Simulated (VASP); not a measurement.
# Vacuum and the quasiparticle gap of a sheet of MoTe2 monolayer, part 3 of 5

How does the G0W0 gap of a single sheet of MoTe2 monolayer depend on the vacuum between its repeats?

VASP 6.6.1, plane waves and PAW; the level of theory is named at each step.

So far, gap on the k-mesh (eV): step 4 (empty bands, box 12 Å) 1.09.

### 5. G0W0, box 12 Å, bands in the sums 256

This step: G0W0 on PBE, no spin polarisation; plane waves and PAW (Mo_sv_GW, Te_GW) (VASP 6.6.1).

G0W0 keeps orbitals and screening fixed and shifts each of the lowest NBANDSGW levels once.

The input, INCAR:

```
SYSTEM = Te2Mo
PREC = Accurate
ENCUT = 370
ISMEAR = 0
SIGMA = 0.01
LREAL = .FALSE.
GGA = PE
NBANDS = 256
LASPH = .TRUE.
ALGO = EVGW0
NELMGW = 1
ENCUTGW = 90
NOMEGA = 48
PRECFOCK = Fast
NBANDSGW = 24
LWAVE = .FALSE.
LCHARG = .FALSE.
```

The input, POSCAR:

```
Te2Mo
1.0
    3.5500000000      0.0000000000      0.0000000000
   -1.7750000000      3.0743901834      0.0000000000
    0.0000000000      0.0000000000     12.0000000000
Mo Te
1 2
Direct
    0.3333333333      0.6666666667      0.5000000000
    0.6666666667      0.3333333333      0.6508765971
    0.6666666667      0.3333333333      0.3491234029
```

The input, KPOINTS:

```
Automatic mesh
0
Gamma
9 9 1
0 0 0
```

Potentials, in the order of the species: Mo_sv_GW and Te_GW (PBE family, release 64).

Command:

```console
> mpirun -np 8 vasp_std
```

The program printed:

```text
[banner, memory and clock lines left out]
running    8 mpi-ranks, on    1 nodes
 distrk:  each k-point on    8 cores,    1 groups
 distr:  one band on    1 cores,    8 groups

 POSCAR found type information on POSCAR MoTe
 POSCAR found :  2 types and       3 ions
 [... a notice as in an earlier step ...]

|                                                                             |
|           W    W    AA    RRRRR   N    N  II  N    N   GGGG   !!!           |
|           W    W   A  A   R    R  NN   N  II  NN   N  G    G  !!!           |
|           W    W  A    A  R    R  N N  N  II  N N  N  G       !!!           |
|           W WW W  AAAAAA  RRRRR   N  N N  II  N  N N  G  GGG   !            |
|           WW  WW  A    A  R   R   N   NN  II  N   NN  G    G                |
|           W    W  A    A  R    R  N    N  II  N    N   GGGG   !!!           |
|                                                                             |
|     The default for ENCUTGWSOFT is different in this version of VASP.       |
|     please manually set ENCUTGWSOFT =90 in the INCAR file.                  |
|                                                                             |

 LDA part: xc-table for (Slater+PW92), standard interpolation
 found WAVECAR, reading the header
 POSCAR, INCAR and KPOINTS ok, starting setup
 FFT: planning ... GRIDC
 FFT: planning ... GRID_SOFT
 FFT: planning ... GRID
 reading WAVECAR
 the WAVECAR file was read successfully
 initial charge from wavefunction
 available memory per node:     70.82 GB, setting MAXMEM to     72524

 The Fermi energy was updated, please check that it is located mid-gap
 values below the HOMO (VB) or above the LUMO (CB) will cause erroneous energies
 E-fermi :   3.0234

 calculate exact exchange contribution
 the WAVEDER file was read successfully
|                                                                             |
|           W    W    AA    RRRRR   N    N  II  N    N   GGGG   !!!           |
|           W    W   A  A   R    R  NN   N  II  NN   N  G    G  !!!           |
|           W    W  A    A  R    R  N N  N  II  N N  N  G       !!!           |
|           W WW W  AAAAAA  RRRRR   N  N N  II  N  N N  G  GGG   !            |
|           WW  WW  A    A  R   R   N   NN  II  N   NN  G    G                |
|           W    W  A    A  R    R  N    N  II  N    N   GGGG   !!!           |
|                                                                             |
|     Automatic setting of frequency mesh for GW failed. Frequency mesh       |
|     properly not suitable for determining QP energies. Consider             |
|     increasing number of kpoints.                                           |
|                                                                             |

energies w=
    0.000    0.000    0.882    0.000    1.761    0.000    2.633    0.000
    3.495    0.000    4.346    0.000    5.183    0.000    6.006    0.000
    6.814    0.000    7.607    0.000    8.386    0.000    9.152    0.000
    9.907    0.000   10.653    0.000   11.392    0.000   12.126    0.000
   12.858    0.000   13.590    0.000   14.325    0.000   15.067    0.000
   15.819    0.000   16.585    0.000   17.369    0.000   18.175    0.000
   19.009    0.000   19.877    0.000   20.784    0.000   21.739    0.000
   22.751    0.000   23.830    0.000   24.989    0.000   26.244    0.000
   27.613    0.000   29.120    0.000   30.793    0.000   32.671    0.000
   34.801    0.000   37.247    0.000   40.093    0.000   43.457    0.000
   47.504    0.000   52.472    0.000   58.725    0.000   66.837    0.000
   77.778    0.000   93.320    0.000  117.087    0.000  157.823    0.000
 responsefunction array rank=     272
 LDA part: xc-table for (Slater+PW92), standard interpolation

 min. memory requirement per mpi rank    346.3 MB, per node   2770.1 MB

 allocating   6 responsefunctions rank=   272
 shmem allocating  48 responsefunctions rank=   272
 response function shared by NCSHMEM nodes    1
 Doing            6  frequencies on each core in blocks of           48
NQ=   1    0.0000    0.0000    0.0000,
|.........|.........|.........|.........|.........|.........|.........|.........
 performed        659000 updates of chi_q(r,r)
 total number of BLAS operations        370.35 Gflops
NQ=   2    0.1111   -0.0000    0.0000,
|.........|.........|.........|.........|.........|.........|.........|.........
 performed       1834000 updates of chi_q(r,r)
 total number of BLAS operations        981.74 Gflops
NQ=   3    0.2222    0.0000    0.0000,
|.........|.........|.........|.........|.........|.........|.........|.........
 performed       3009000 updates of chi_q(r,r)
 total number of BLAS operations       1602.77 Gflops
NQ=   4    0.3333   -0.0000    0.0000,
|.........|.........|.........|.........|.........|.........|.........|.........
 performed       4184000 updates of chi_q(r,r)
 total number of BLAS operations       2195.13 Gflops
NQ=   5    0.4444    0.0000    0.0000,
|.........|.........|.........|.........|.........|.........|.........|.........
 performed       5359000 updates of chi_q(r,r)
 total number of BLAS operations       2821.00 Gflops
NQ=   6    0.1111    0.1111    0.0000,
|.........|.........|.........|.........|.........|.........|.........|.........
 performed       6644000 updates of chi_q(r,r)
 total number of BLAS operations       3458.82 Gflops
NQ=   7    0.2222    0.1111    0.0000,
|.........|.........|.........|.........|.........|.........|.........|.........
 performed       8151000 updates of chi_q(r,r)
 total number of BLAS operations       4230.55 Gflops
NQ=   8    0.3333    0.1111    0.0000,
|.........|.........|.........|.........|.........|.........|.........|.........
 performed       9658000 updates of chi_q(r,r)
 total number of BLAS operations       5026.89 Gflops
NQ=   9    0.4444    0.1111    0.0000,
|.........|.........|.........|.........|.........|.........|.........|.........
 performed      10943000 updates of chi_q(r,r)
 total number of BLAS operations       5711.64 Gflops
NQ=  10    0.2222    0.2222    0.0000,
|.........|.........|.........|.........|.........|.........|.........|.........
 performed      12228000 updates of chi_q(r,r)
 total number of BLAS operations       6349.46 Gflops
NQ=  11    0.3333    0.2222    0.0000,
|.........|.........|.........|.........|.........|.........|.........|.........
 performed      13735000 updates of chi_q(r,r)
 total number of BLAS operations       7115.11 Gflops
NQ=  12    0.3333    0.3333    0.0000,
|.........|.........|.........|.........|.........|.........|.........|.........
 performed      14529000 updates of chi_q(r,r)
 total number of BLAS operations       7568.16 Gflops
 resolving degeneracies of screened two electron integrals

 calculate QP shifts <psi_nk| G(iteration)W_0 |psi_nk>: iteration 1
 entering main loop
```

Wall time 5.8 min (8 MPI ranks of Intel Xeon Platinum 8259CL at 2.50GHz (Skylake/Cascade Lake), shared host); peak memory 3.1 GiB.

Parts of OUTCAR (step 5):

```text
   k-points           NKPTS =     12   k-points in BZ     NKDIM =     81   number of bands    NBANDS=    256

   NELECT =      26.0000    total number of electrons

 E-fermi :   3.0234

 QP shifts <psi_nk| G(iteration)W_0 |psi_nk>: iteration 1
 for sc-GW calculations column KS-energies equals QP-energies in previous step
 and V_xc(KS)=  KS-energies - (<T + V_ion + V_H > + <T+V_H+V_ion>^1  + <V_x>^1)
 k-point   1 :       0.0000    0.0000    0.0000
  band No.  KS-energies  QP-energies   sigma(KS)   V_xc(KS)     V^pw_x(r,r')   Z            occupation Imag(sigma)
    ...
     10       0.8454       0.7532     -14.9042     -14.7791     -16.5498       0.7369       2.0000       0.3593
     11       1.6106       1.6306     -15.5902     -15.6172     -16.4808       0.7429       2.0000       0.2238
     12       1.6106       1.6306     -15.5902     -15.6172     -16.4808       0.7429       2.0000       0.2238
     13       2.0068       1.9418     -14.5120     -14.4244     -15.2244       0.7421       2.0000       0.2132
     14       5.5319       6.0610     -12.0104     -12.6998      -8.5307       0.7676       0.0000      -0.3480
     15       5.5319       6.0610     -12.0104     -12.6998      -8.5307       0.7676       0.0000      -0.3480
     16       5.8037       6.3556     -12.3517     -13.0728      -8.5581       0.7654       0.0000      -0.4410
     17       5.8037       6.3556     -12.3517     -13.0728      -8.5581       0.7654       0.0000      -0.4410
    ...

 k-point   2 :       0.1111   -0.0000    0.0000
  band No.  KS-energies  QP-energies   sigma(KS)   V_xc(KS)     V^pw_x(r,r')   Z            occupation Imag(sigma)
    ...
     10       0.9817       0.8865     -14.8468     -14.7180     -16.3961       0.7390       2.0000       0.3404
     11       1.3959       1.3730     -15.2932     -15.2623     -16.3214       0.7443       2.0000       0.2442
     12       1.7203       1.4604     -13.2769     -12.9346     -14.2501       0.7597       2.0000       0.2221
     13       1.9874       1.9403     -14.6725     -14.6089     -15.3765       0.7402       2.0000       0.2119
     14       4.9404       5.5260     -12.4781     -13.2431      -9.1210       0.7654       0.0000      -0.3031
     15       4.9526       5.4731     -11.9552     -12.6353      -8.4623       0.7654       0.0000      -0.3551
     16       5.4611       5.9964     -12.4546     -13.1558      -8.7967       0.7633       0.0000      -0.4033
     17       5.6673       6.2437     -12.3731     -13.1269      -8.7577       0.7647       0.0000      -0.3730
    ...

[... 7 parts as in an earlier step ...]

[... 8 further parts left out ...]
```

This step gave:

| Quantity | Value |
| --- | --- |
| quasiparticle gap on the mesh | 1.683 eV |
| smallest direct quasiparticle gap on the mesh | 1.683 eV |
| gap of the starting orbitals on the mesh | 1.090 eV |

GW takes the gap from 1.090 to 1.683 eV. The sheet keeps a typed, unrelaxed lattice constant, and the Coulomb interaction between its repeats isn't cut. Spin-orbit coupling is left out. The value holds for 256 bands, ENCUTGW = 90 eV and this mesh, and isn't shown to be converged in them. VASP warns that the automatic setting of its frequency mesh failed and advises more k points, so the value is in doubt.

### 6. Ground state with more vacuum, box 13.5 Å, height 13.5

This step: PBE, no spin polarisation; plane waves and PAW (Mo_sv_GW, Te_GW) (VASP 6.6.1).

The cell is made 13.5 Å high around the same sheet, and the chain is run again; the band count grows with the volume, so that the sums reach the same energy.

The input, INCAR:

```
SYSTEM = Te2Mo
PREC = Accurate
ENCUT = 370
EDIFF = 1E-08
NELM = 100
ISMEAR = 0
SIGMA = 0.01
LREAL = .FALSE.
ALGO = Normal
GGA = PE
NBANDS = 19
LASPH = .TRUE.
LORBIT = 11
LWAVE = .TRUE.
LCHARG = .FALSE.
KPAR = 8
```

The input, POSCAR:

```
Te2Mo
1.0
    3.5500000000      0.0000000000      0.0000000000
   -1.7750000000      3.0743901834      0.0000000000
    0.0000000000      0.0000000000     13.5000000000
Mo Te
1 2
Direct
    0.3333333333      0.6666666667      0.5000000000
    0.6666666667      0.3333333333      0.6341125308
    0.6666666667      0.3333333333      0.3658874692
```

KPOINTS is that of step 5.

Command:

```console
> mpirun -np 8 vasp_std
```

The program printed:

```text
[... set-up lines as in an earlier step ...]
 entering main loop
       N       E                     dE             d eps       ncg     rms          rms(c)
DAV:   1     0.154612854699E+03    0.15461E+03   -0.10976E+04   592   0.872E+02
DAV:   2    -0.454248785797E+01   -0.15916E+03   -0.15480E+03   642   0.303E+02
DAV:   3    -0.204565407590E+02   -0.15914E+02   -0.15767E+02   720   0.904E+01
DAV:   4    -0.211441400115E+02   -0.68760E+00   -0.68201E+00   736   0.223E+01
DAV:   5    -0.211748690304E+02   -0.30729E-01   -0.30677E-01   730   0.435E+00    0.876E+00
DAV:   6    -0.201081443036E+02    0.10667E+01   -0.30481E+01   727   0.344E+01    0.627E+00
DAV:   7    -0.188803263880E+02    0.12278E+01   -0.98636E+00   691   0.197E+01    0.242E+00
DAV:   8    -0.188266271461E+02    0.53699E-01   -0.67350E-01   653   0.586E+00    0.504E-01
DAV:   9    -0.188215055738E+02    0.51216E-02   -0.34418E-02   708   0.162E+00    0.213E-01
DAV:  10    -0.188198681766E+02    0.16374E-02   -0.80501E-03   697   0.817E-01    0.723E-02
DAV:  11    -0.188195882147E+02    0.27996E-03   -0.14885E-03   690   0.325E-01    0.489E-02
DAV:  12    -0.188192130808E+02    0.37513E-03   -0.91332E-04   704   0.191E-01    0.337E-02
DAV:  13    -0.188193314076E+02   -0.11833E-03   -0.33618E-04   641   0.145E-01    0.173E-02
DAV:  14    -0.188195080784E+02   -0.17667E-03   -0.39452E-05   569   0.476E-02    0.637E-03
DAV:  15    -0.188195839250E+02   -0.75847E-04   -0.14215E-05   585   0.249E-02    0.295E-03
DAV:  16    -0.188195957923E+02   -0.11867E-04   -0.30107E-06   566   0.959E-03    0.981E-04
DAV:  17    -0.188195984036E+02   -0.26113E-05   -0.11001E-06   658   0.425E-03    0.339E-04
DAV:  18    -0.188195988077E+02   -0.40409E-06   -0.70972E-08   570   0.120E-03    0.189E-04
DAV:  19    -0.188195988322E+02   -0.24570E-07   -0.81830E-09   538   0.582E-04    0.305E-05
DAV:  20    -0.188195988357E+02   -0.35143E-08   -0.89980E-10   365   0.267E-04
   1 F= -.18819599E+02 E0= -.18819599E+02  d E =-.360657E-69
 writing wavefunctions
```

Run time: 14 s. Hardware: 8 MPI ranks; peak memory 2 GiB.

From OUTCAR (step 6):

```text
   ENCUT  =  370.0 eV  27.19 Ry    5.21 a.u.   5.57  5.57 21.17*2*pi/ulx,y,z

   NELECT =      26.0000    total number of electrons

 E-fermi :   1.7829

 k-point     1 :       0.0000    0.0000    0.0000
  band No.  band energies     occupation
    ...
      9       0.0271      2.00000
     10       0.0271      2.00000
     11       0.7923      2.00000
     12       0.7923      2.00000
     13       1.1929      2.00000
     14       4.7135      0.00000
     15       4.7135      0.00000
     16       4.9854      0.00000
     17       4.9854      0.00000
     18       5.6071      0.00000
    ...

  Total       -0.0726774     -0.0726774     -0.1583145      0.0000000      0.0000000     -0.0000000
  in kB       -0.7902938     -0.7902938     -1.7215124      0.0000000      0.0000000     -0.0000000
  external PRESSURE =      -1.1007000 kB  Pullay stress =       0.0000000 kB

 POSITION                                       TOTAL-FORCE (eV/Angst)
 -----------------------------------------------------------------------------------
     -0.00000      2.04959      6.75000        -0.000000      0.000000      0.000000
      1.77500      1.02480      8.56052         0.000000      0.000000     -0.020848
      1.77500      1.02480      4.93948         0.000000     -0.000000      0.020848
 -----------------------------------------------------------------------------------
    total drift:                                0.000001     -0.000001     -0.000000

  FREE ENERGIE OF THE ION-ELECTRON SYSTEM (eV)
  ---------------------------------------------------
  free  energy   TOTEN  =       -18.8195988357 eV

  energy  without entropy=      -18.8195988357  energy(sigma->0) =      -18.81959884

[... 2 parts as in an earlier step ...]

[... 14 further parts left out ...]
```

This step gave:

* Fermi energy: 1.783 eV

### 7. Empty bands, box 13.5 Å, height 13.5

The empty bands are made again, for the run that follows.

The input, INCAR:

```
SYSTEM = Te2Mo
PREC = Accurate
ENCUT = 370
ISMEAR = 0
SIGMA = 0.01
LREAL = .FALSE.
GGA = PE
NBANDS = 288
LASPH = .TRUE.
ALGO = Exact
NELM = 1
LWAVE = .TRUE.
LCHARG = .FALSE.
LOPTICS = .TRUE.
NEDOS = 1000
CSHIFT = 0.1
```

POSCAR is that of step 6.

KPOINTS is that of step 6.

Command:

```console
> mpirun -np 8 vasp_std
```

The program printed:

```text
[banner, memory and clock lines left out]
running    8 mpi-ranks, on    1 nodes
[...]
[... a notice as in an earlier step ...]

 LDA part: xc-table for (Slater+PW92), standard interpolation
 found WAVECAR, reading the header
  number of bands has changed, file:    19 present:   288
  trying to continue reading WAVECAR, but it might fail
 POSCAR, INCAR and KPOINTS ok, starting setup
[...]
reading WAVECAR
 random initialization beyond band           19
 the WAVECAR file was read successfully
 initial charge from wavefunction
 entering main loop
       N       E                     dE             d eps       ncg     rms          rms(c)
DIA:   1    -0.188195988394E+02   -0.18820E+02    0.00000E+00     0   0.000E+00
   1 F= -.18819599E+02 E0= -.18819599E+02  d E =-.262638E-14
 writing wavefunctions
 optical routines
 imaginary and real dielectric function
 recalculating local potential from charge density
 direction            1
 direction            2
 direction            3
```

It took 62 s on 8 MPI ranks; peak memory 3 GiB.

Parts of OUTCAR (step 7):

```text
  Total       -0.0726858     -0.0726858     -0.1583108      0.0000000      0.0000000     -0.0000000
  in kB       -0.7903861     -0.7903861     -1.7214719      0.0000000      0.0000000     -0.0000000
  external PRESSURE =      -1.1007480 kB  Pullay stress =       0.0000000 kB

 POSITION                                       TOTAL-FORCE (eV/Angst)
 -----------------------------------------------------------------------------------
     -0.00000      2.04959      6.75000        -0.000000     -0.000000      0.000000
      1.77500      1.02480      8.56052         0.000000      0.000000     -0.020849
      1.77500      1.02480      4.93948         0.000000      0.000000      0.020849
 -----------------------------------------------------------------------------------
    total drift:                                0.000001     -0.000001     -0.000000

  FREE ENERGIE OF THE ION-ELECTRON SYSTEM (eV)
  ---------------------------------------------------
  free  energy   TOTEN  =       -18.8195988394 eV

  energy  without entropy=      -18.8195988394  energy(sigma->0) =      -18.81959884

[... 1 part as in an earlier step ...]

[... 2 further parts left out ...]
[key lines of the parts left out:]
E-fermi :   1.7097
```

WAVECAR now holds 288 bands for 26 electrons.

### Correction: the frequency grid was too coarse

One thing was left open. The log of the run of step 5 says:

```text
 -----------------------------------------------------------------------------
|                                                                             |
|           W    W    AA    RRRRR   N    N  II  N    N   GGGG   !!!           |
|           W    W   A  A   R    R  NN   N  II  NN   N  G    G  !!!           |
|           W    W  A    A  R    R  N N  N  II  N N  N  G       !!!           |
|           W WW W  AAAAAA  RRRRR   N  N N  II  N  N N  G  GGG   !            |
|           WW  WW  A    A  R   R   N   NN  II  N   NN  G    G                |
|           W    W  A    A  R    R  N    N  II  N    N   GGGG   !!!           |
|                                                                             |
|     Automatic setting of frequency mesh for GW failed. Frequency mesh       |
|     properly not suitable for determining QP energies. Consider             |
|     increasing number of kpoints.                                           |
|                                                                             |
 -----------------------------------------------------------------------------
```

NOMEGA = 48 has to cover frequencies up to 158 eV, and near 10 eV its points are 0.75 eV apart. Its first step, 0.88 eV, is too large beside a starting gap of 1.09 eV. The warning suggests more k points, but the grid itself can be refined on the same mesh. Unless CSHIFT is set, fewer frequencies also mean a wider broadening of the response, and a wide broadening shifts the quasiparticle levels.

The cure is more frequencies, with the end of the grid's dense part (OMEGAMAX) set by hand. CSHIFT is fixed as well, or the broadening would change with every grid. After a fresh ground state and empty bands, the GW step runs with these changes:

```diff
-NOMEGA = 48
+NOMEGA = 384
+MAXMEM = 1400
+OMEGAMAX = 30
+CSHIFT = 0.2
```

MAXMEM only caps each rank's memory. All runs of the test:

| run | NOMEGA | OMEGAMAX (eV) | CSHIFT (eV) | spacing near 10 eV (eV) | grid warning | gap (eV) | wall time |
| --- | --- | --- | --- | --- | --- | --- | --- |
| first run | 48 | default | default | 0.75 | yes | 1.683 | 5.8 min |
| the same again | 48 | default | default | 0.75 | yes | 1.683 | 3.8 min |
| test | 192 | 30 | 0.4 | 0.29 | no | 1.532 | 4.3 min |
| test | 192 | 30 | 0.2 | 0.29 | no | 1.522 | 4.5 min |
| rerun | 384 | 30 | 0.2 | 0.14 | no | 1.520 | 5.2 min |

Doubling the grid from 192 to 384 points moves the gap by 2 meV, and the warning is gone. Halving the broadening from 0.4 to 0.2 eV moves it by 10 meV. That leaves about 0.02 eV of doubt from the frequency integration. The first run was on 8 MPI ranks of Intel Xeon Platinum 8259CL at 2.50GHz (Skylake/Cascade Lake), shared host. The new runs used another build of VASP 6.6.1, on 16 MPI ranks of AMD EPYC (Zen 3) in a virtual machine, shared host.

The quasiparticle gap on this mesh is 1.52 eV, not 1.68 eV: the first grid put it 0.16 eV (11 %) too high. The GW correction to the starting gap is +0.43 eV in place of +0.59 eV. Any other number above that rests on the quasiparticle levels is still that of the coarse grid. The reruns keep the bands, response cutoff and k mesh of the first, so they say nothing about convergence in those.

[end of part 3 of 5]

[Lines on the potential files, build, host, timing and source positions are cut from VASP's logs without a mark.]

[Logs are printed without paths, hosts, clocks, repeated set-up lines and the standing remarks that a program may print on its own settings, such as how far it seeks lower states.]

[Hosts, paths, dates, database ids (printed as entryN), source tags and the programs' standing remarks are cut or masked in the printed files.]

[Pressures printed for these runs are not shown converged in the cutoff: they can be off by several GPa and have the wrong sign.]
